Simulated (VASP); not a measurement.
# Os4C (Im-3m) in VASP: a series of runs

The runs below take Os4C through single point, relaxation of cell and atoms, with PBE.

Everything below comes from runs of VASP 6.6.1. Logs are shortened: lines on timing, memory, paths and dates and some standing lists are left out, and cuts for length are marked.

### Step 1. The cell of the first run

Symmetry: Im-3m, No. 229, cubic system. The conventional cell has a = 5.205 Å, b = 5.205 Å, c = 5.205 Å, α = 90.00°, β = 90.00°, γ = 90.00°. Within 3.0 Å of Os (site symmetry -3m) lie 2 C at 2.25 Å and 6 Os at 2.60 Å. Within 3.0 Å of C (site symmetry m-3m) lie 8 Os at 2.25 Å.

The cell was generated, and may not be a known phase.

### Step 2. Single point, PBE

INCAR reads:

```
SYSTEM = Os4C
  ALGO = Normal
  EDIFF = 1E-7
  ENCUT = 520
  GGA = PE
  ISIF = 2
  ISMEAR = 0
  LASPH = .TRUE.
  LCHARG = .FALSE.
  LREAL = .FALSE.
  LWAVE = .FALSE.
  NBANDS = 26
  NELM = 100
  PREC = Accurate
  SIGMA = 0.1
```

KPOINTS reads:

```
k-points
0
G
  10 10 10
  0 0 0
```

POSCAR reads:

```
Os4C
1.0
   -2.6027264698      2.6027264698      2.6027264698
    2.6027264698     -2.6027264698      2.6027264698
    2.6027264698      2.6027264698     -2.6027264698
Os C
4 1
Direct
    0.5000000000      0.5000000000      0.5000000000
    0.5000000000      0.0000000000      0.0000000000
    0.0000000000      0.0000000000      0.5000000000
    0.0000000000      0.5000000000      0.0000000000
    0.0000000000      0.0000000000      0.0000000000
```

Potentials or basis: VASP PAW PBE potentials, release 64 (Os, C).

Command:

```sh
> cat potpaw_PBE.64/Os/POTCAR potpaw_PBE.64/C/POTCAR > POTCAR
> mpirun -np 1 vasp_std > vasp.out
```

OUTCAR:

```text
SYSTEM = Os4C
   EDIFF = 1E-7
   ENCUT = 520
   GGA = PE
   ISIF = 2
   ISMEAR = 0
   LASPH = .TRUE.
   LREAL = .FALSE.
   NELM = 100
   PREC = Accurate

 ion  position               nearest neighbor table
   1  0.500  0.500  0.500-   5 2.25   5 2.25   4 2.60   2 2.60   2 2.60   4 2.60   3 2.60   3 2.60

   2  0.500  0.000  0.000-   5 2.25   5 2.25   4 2.60   1 2.60   1 2.60   3 2.60   3 2.60   4 2.60

   3  0.000  0.000  0.500-   5 2.25   5 2.25   4 2.60   1 2.60   2 2.60   4 2.60   2 2.60   1 2.60

   4  0.000  0.500  0.000-   5 2.25   5 2.25   3 2.60   1 2.60   2 2.60   3 2.60   1 2.60   2 2.60

   5  0.000  0.000  0.000-   1 2.25   2 2.25   3 2.25   4 2.25   3 2.25   4 2.25   2 2.25   1 2.25

  LATTYP: Found a body centered cubic cell.
 ALAT       =     5.2054529396

  Lattice vectors:

 A1 = (  -2.6027264698,   2.6027264698,   2.6027264698)
 A2 = (   2.6027264698,  -2.6027264698,   2.6027264698)
 A3 = (   2.6027264698,   2.6027264698,  -2.6027264698)

Analysis of symmetry for initial positions (statically):
=====================================================================
 Subroutine PRICEL returns:
 Original cell was already a primitive cell.

 Routine SETGRP: Setting up the symmetry group for a
 body centered cubic supercell.

 Subroutine GETGRP returns: Found 48 space group operations
 (whereof 48 operations were pure point group operations)
 out of a pool of 48 trial point group operations.

The static configuration has the point symmetry O_h .

Analysis of symmetry for dynamics (positions and initial velocities):
=====================================================================
 Subroutine PRICEL returns:
 Original cell was already a primitive cell.

 Routine SETGRP: Setting up the symmetry group for a
 body centered cubic supercell.

 Subroutine GETGRP returns: Found 48 space group operations
 (whereof 48 operations were pure point group operations)
 out of a pool of 48 trial point group operations.

The dynamic configuration has the point symmetry O_h .

 Subroutine INISYM returns: Found 48 space group operations
 (whereof 48 operations are pure point group operations),
 and found     1 'primitive' translations

----------------------------------------------------------------------------------------

                                     Primitive cell

  volume of cell :      70.5254

  direct lattice vectors                    reciprocal lattice vectors
[... 96 lines left out ...]
   NSW    =      0    number of steps for IOM
   IBRION =     -1    ionic relax: 0-MD 1-quasi-New 2-CG
   NFREE  =      0    steps in history (QN), initial steepest desc. (CG)
   ISIF   =      2    stress and relaxation
   ISYM   =      2    0-nonsym 1-usesym 2-fastsym
   POTIM  = 0.5000    time-step for ionic-motion
   TEBEG  =    0.0;   TEEND  =   0.0 temperature during run
   PSTRESS=    0.0 pullay stress
   NELECT =      36.0000    total number of electrons
   NUPDOWN=      -1.0000    fix difference up-down
   EMIN   =  10.00;   EMAX   =-10.00  energy-range for DOS
   EFERMI =   0.00;   METHOD = LEGACY
   ISMEAR =     0;   SIGMA  =   0.10  broadening in eV -4-tet -1-fermi 0-gaus
   EFERMI_NEDOS =   21; number of points for ismear=-14 and -15
   IALGO  =     38    algorithm
   IMIX   =      4    mixing-type and parameters
     AMIX     =   0.40;   BMIX     =  1.00
     AMIX_MAG =   1.60;   BMIX_MAG =  1.00
  volume/ion in A,a.u.               =      14.11        95.19
  Fermi-wavevector in a.u.,A,eV,Ry     =   1.308360  2.472441 23.290520  1.711805
  Thomas-Fermi vector in A             =   2.439032
   LORBIT       =      0    0 simple, 1 ext, 2 COOP (PROOUT), +10 PAW based schemes
   GGA     = PE    functional components
   LHFCALC =     F    Hartree Fock is set to
   AEXX    =    0.0000 exact exchange contribution
   IVDW    =     0    specifies the selected vdW correction
   LEPSILON=     F    determine dielectric tensor
   LRPA    =     F    only Hartree local field effects (RPA)
 non-spin polarized calculation
 Gauss-broadening in eV      SIGMA  =   0.10
  energy-cutoff  :      520.00
  volume of cell :       70.53
 maximum number of plane-waves:      1926
 NGX is ok and might be reduce to    36
   NGX = 17   NGY = 17   NGZ = 17

 number of electron      36.0000003 magnetization

 Free energy of the ion-electron system (eV)
  ---------------------------------------------------
  ext. energy  EPLUGINS =         0.00000000
  ---------------------------------------------------
  free energy    TOTEN  =       -47.37331622 eV

  energy without entropy =      -47.34112311  energy(sigma->0) =      -47.35721966

 E-fermi :   7.6904     XC(G=0): -13.0877

 val. band max:        7.6888944947   @ k =   0.2000   0.2000   0.0000
 cond. band min:       7.7032153804   @ k =   0.2000   0.1000   0.1000
 fundamental gap:      0.0143208857
 Fermi energy:         7.6903837884

 k-point     1 :       0.0000    0.0000    0.0000
  band No.  band energies     occupation
      1      -6.6765      2.00000
      2      -0.1929      2.00000
      3       1.2860      2.00000
      4       1.2860      2.00000
      5       1.9808      2.00000
      6       1.9808      2.00000
[... 685 lines left out ...]
     25      11.7194      0.00000
     26      13.0453      0.00000

 [... further k-points ...]

------------------------ aborting loop because EDIFF is reached ----------------------------------------

  FORCE on cell =-STRESS in cart. coord.  units (eV):
  Direction    XX          YY          ZZ          XY          YZ          ZX
  --------------------------------------------------------------------------------------
  -------------------------------------------------------------------------------------
  Total        0.2012603      0.2012603      0.2012603     -0.0000000      0.0000000      0.0000000
  in kB        4.5721777      4.5721777      4.5721777     -0.0000000      0.0000000      0.0000000
  external PRESSURE =       4.5721777 kB  Pullay stress =       0.0000000 kB

 VOLUME and BASIS-vectors are now :
 -----------------------------------------------------------------------------
  energy-cutoff  :      520.00
  volume of cell :       70.53
      direct lattice vectors                 reciprocal lattice vectors
    -2.602726470  2.602726470  2.602726470     0.000000000  0.192106242  0.192106242
     2.602726470 -2.602726470  2.602726470     0.192106242  0.000000000  0.192106242
     2.602726470  2.602726470 -2.602726470     0.192106242  0.192106242  0.000000000

 POSITION                                       TOTAL-FORCE (eV/Angst)
 -----------------------------------------------------------------------------------
      1.30136      1.30136      1.30136         0.000000     -0.000000     -0.000000
     -1.30136      1.30136      1.30136        -0.000000     -0.000000     -0.000000
      1.30136      1.30136     -1.30136         0.000000      0.000000     -0.000000
      1.30136     -1.30136      1.30136        -0.000000     -0.000000      0.000000
      0.00000      0.00000      0.00000         0.000000     -0.000000      0.000000
 -----------------------------------------------------------------------------------
    total drift:                                0.000000     -0.000000      0.000000

  FREE ENERGIE OF THE ION-ELECTRON SYSTEM (eV)
  ---------------------------------------------------
  free  energy   TOTEN  =       -47.3733162165 eV

  energy  without entropy=      -47.3411231067  energy(sigma->0) =      -47.35721966
```

OSZICAR:

```text
N       E                     dE             d eps       ncg     rms          rms(c)
DAV:   1     0.252341911644E+03    0.25234E+03   -0.16923E+04  2444   0.133E+03
DAV:   2    -0.258928982498E+02   -0.27823E+03   -0.25996E+03  2496   0.428E+02
DAV:   3    -0.496129570457E+02   -0.23720E+02   -0.21930E+02  3302   0.927E+01
DAV:   4    -0.507541849236E+02   -0.11412E+01   -0.11212E+01  2936   0.234E+01
DAV:   5    -0.507851836561E+02   -0.30999E-01   -0.30876E-01  3208   0.331E+00    0.338E+01
DAV:   6    -0.476970841889E+02    0.30881E+01   -0.11512E+01  3728   0.195E+01    0.128E+01
DAV:   7    -0.474347009034E+02    0.26238E+00   -0.11681E+00  3118   0.718E+00    0.777E+00
DAV:   8    -0.473882754333E+02    0.46425E-01   -0.35520E-01  3138   0.304E+00    0.101E+00
DAV:   9    -0.473746252213E+02    0.13650E-01   -0.77784E-02  3420   0.148E+00    0.707E-01
DAV:  10    -0.473734122357E+02    0.12130E-02   -0.10701E-02  3076   0.792E-01    0.102E-01
DAV:  11    -0.473733358981E+02    0.76338E-04   -0.51422E-04  2886   0.160E-01    0.352E-02
DAV:  12    -0.473733163449E+02    0.19553E-04   -0.63392E-05  3664   0.645E-02    0.170E-02
DAV:  13    -0.473733155379E+02    0.80699E-06   -0.10885E-05  3422   0.219E-02    0.594E-03
DAV:  14    -0.473733160732E+02   -0.53529E-06   -0.10221E-06  2838   0.552E-03    0.981E-04
DAV:  15    -0.473733162096E+02   -0.13642E-06   -0.72462E-08  1644   0.171E-03    0.539E-04
DAV:  16    -0.473733162165E+02   -0.69613E-08   -0.27086E-08  1494   0.117E-03
   1 F= -.47373316E+02 E0= -.47357220E+02  d E =-.321931E-01
```

Run time: 84 s. Hardware: 1 thread of Intel Xeon Platinum 8259CL at 2.50GHz (Skylake/Cascade Lake), shared host; peak memory 0.24 GiB.

Results:

| Property | Result |
| --- | --- |
| Free energy | -47.3733 eV |
| Pressure | 0.5 GPa |
| Band gap on the k mesh | zero (bands 18 and 19 overlap by 1.85 eV) |

Caveat: spin-orbit coupling is left out, which moves the levels of the heavy elements.

### Step 3. Relaxation of cell and atoms, PBE

INCAR reads:

```
ALGO     = Normal         # electronic algorithm
EDIFF    = 1E-6           # SCF threshold, eV
EDIFFG   = -0.01          # ionic threshold
ENCUT    = 600            # plane-wave cutoff, eV
GGA      = PE             # functional
IBRION   = 2              # ionic algorithm
ISIF     = 3              # what is computed and relaxed
ISMEAR   = 0              # smearing method
LASPH    = True           # aspherical terms in the spheres
LCHARG   = False          # write CHGCAR
LREAL    = False          # projectors in reciprocal space
LWAVE    = False          # write WAVECAR
NELM     = 80             # most SCF steps
NSW      = 100            # ionic steps
PREC     = Accurate       # precision mode
SIGMA    = 0.1            # smearing width, eV
```

KPOINTS reads:

```
k-points
0
Gamma
  10 10 10
```

POSCAR: that of step 2 with these lines changed.

```diff
@@ -2,5 +2,5 @@
 1.0
-   -2.6027264698      2.6027264698      2.6027264698
-    2.6027264698     -2.6027264698      2.6027264698
-    2.6027264698      2.6027264698     -2.6027264698
+   -2.6021669481      2.6021669481      2.6021669481
+    2.6021669481     -2.6021669481      2.6021669481
+    2.6021669481      2.6021669481     -2.6021669481
 Os C
```

Potentials or basis: VASP PAW PBE potentials, release 64 (Os, C).

Command:

```sh
> cat potpaw_PBE.64/Os/POTCAR potpaw_PBE.64/C/POTCAR > POTCAR
> mpirun -np 1 vasp_std > vasp.out
```

Wall time 2.6 min (1 thread of Intel Xeon Platinum 8259CL at 2.50GHz (Skylake/Cascade Lake), shared host); peak memory 0.27 GiB.

Results (log left out):

* Free energy: -47.3747 eV
* Relaxed volume: 14.13 Å³/atom
* Relaxed cell: a = 4.511 Å, b = 4.511 Å, c = 4.511 Å, α = 109.47°, β = 109.47°, γ = 109.47°
* Space group after relaxing (to 0.1 Å): Im-3m (No. 229)
* Energy gained by relaxing: 0.1 meV/atom
* Ionic steps: 3
* Pressure after relaxing: 0.0 GPa

Step by step:
| step | energy change (eV) | largest force (eV/Å) | pressure (GPa) | volume (Å³) |
| --- | --- | --- | --- | --- |
| 1 | 0.0000 | 0.0000 | 0.73 | 70.48 |
| 2 | 0.0030 | 0.0000 | -2.12 | 71.14 |
| 3 | -0.0004 | 0.0000 | 0.01 | 70.64 |

Final structure:
```xyz
5
Lattice="-2.6041 2.6041 2.6041 2.6041 -2.6041 2.6041 2.6041 2.6041 -2.6041" Properties=species:S:1:pos:R:3 pbc="T T T"
Os    1.3021    1.3021    1.3021
Os   -1.3021    1.3021    1.3021
Os    1.3021    1.3021   -1.3021
Os    1.3021   -1.3021    1.3021
C     0.0000    0.0000    0.0000
```

Levels at points of the mesh, in eV from the Fermi level:
| k point | band 16 | band 17 | band 18 | band 19 | band 20 | band 21 |
| --- | --- | --- | --- | --- | --- | --- |
| (0.00, 0.00, 0.00) | -0.38 | -0.38 | -0.38 | 1.88 | 1.88 | 1.88 |
| (0.50, 0.00, 0.00) | -1.05 | -0.94 | -0.29 | -0.18 | 0.43 | 0.43 |
| (0.50, 0.50, 0.50) | -0.95 | -0.95 | -0.95 | 1.91 | 2.33 | 2.33 |

Caveat: the highest band isn't always empty, so the run may have too few bands; spin-orbit coupling is left out, which moves the levels of the heavy elements.

The «fundamental gap» in VASP's log is the distance between the sampled levels on either side of the Fermi energy, which even a metal has on a finite mesh.

A closer look at the VASP input:

There is a warning in the output of one of the VASP runs behind these results (Os4C, PBE, 10×10×10 mesh):

```
Your highest band is occupied at some k-points! Unless you are
performing a calculation for an insulator or semiconductor, without
unoccupied bands, you have included TOO FEW BANDS!! Please increase
the parameter NBANDS in file INCAR to ensure that the highest band
is unoccupied at all k-points. It is always recommended to include
a few unoccupied bands to accelerate the convergence of
molecular-dynamics runs (even for insulators or semiconductors),
since the presence of unoccupied bands improves wavefunction
prediction and helps to suppress 'band-crossings'.
```

With 22 bands the highest one wasn't always empty. A run without an empty band can't tell whether further states should be occupied, and if they should, its results are off.

So the calculation was run again with this line in the INCAR, all else as before:

```
NBANDS = 31
```

The warning no longer appears.

|  | first run | second run |
| --- | --- | --- |
| energy per atom, σ → 0 (eV) | -9.4718 | -9.4720 |
| relaxed volume per atom (Å³) | 14.13 | 14.13 |
| relaxed length of the first cell vector (Å) | 4.511 | 4.511 |

Here the values hardly move, which could only be known by checking.

Both runs used VASP 6.6.1, the later one in a build with local bug fixes. The second took 139 s on one core of an Intel Xeon 6975P-C, on a shared host.
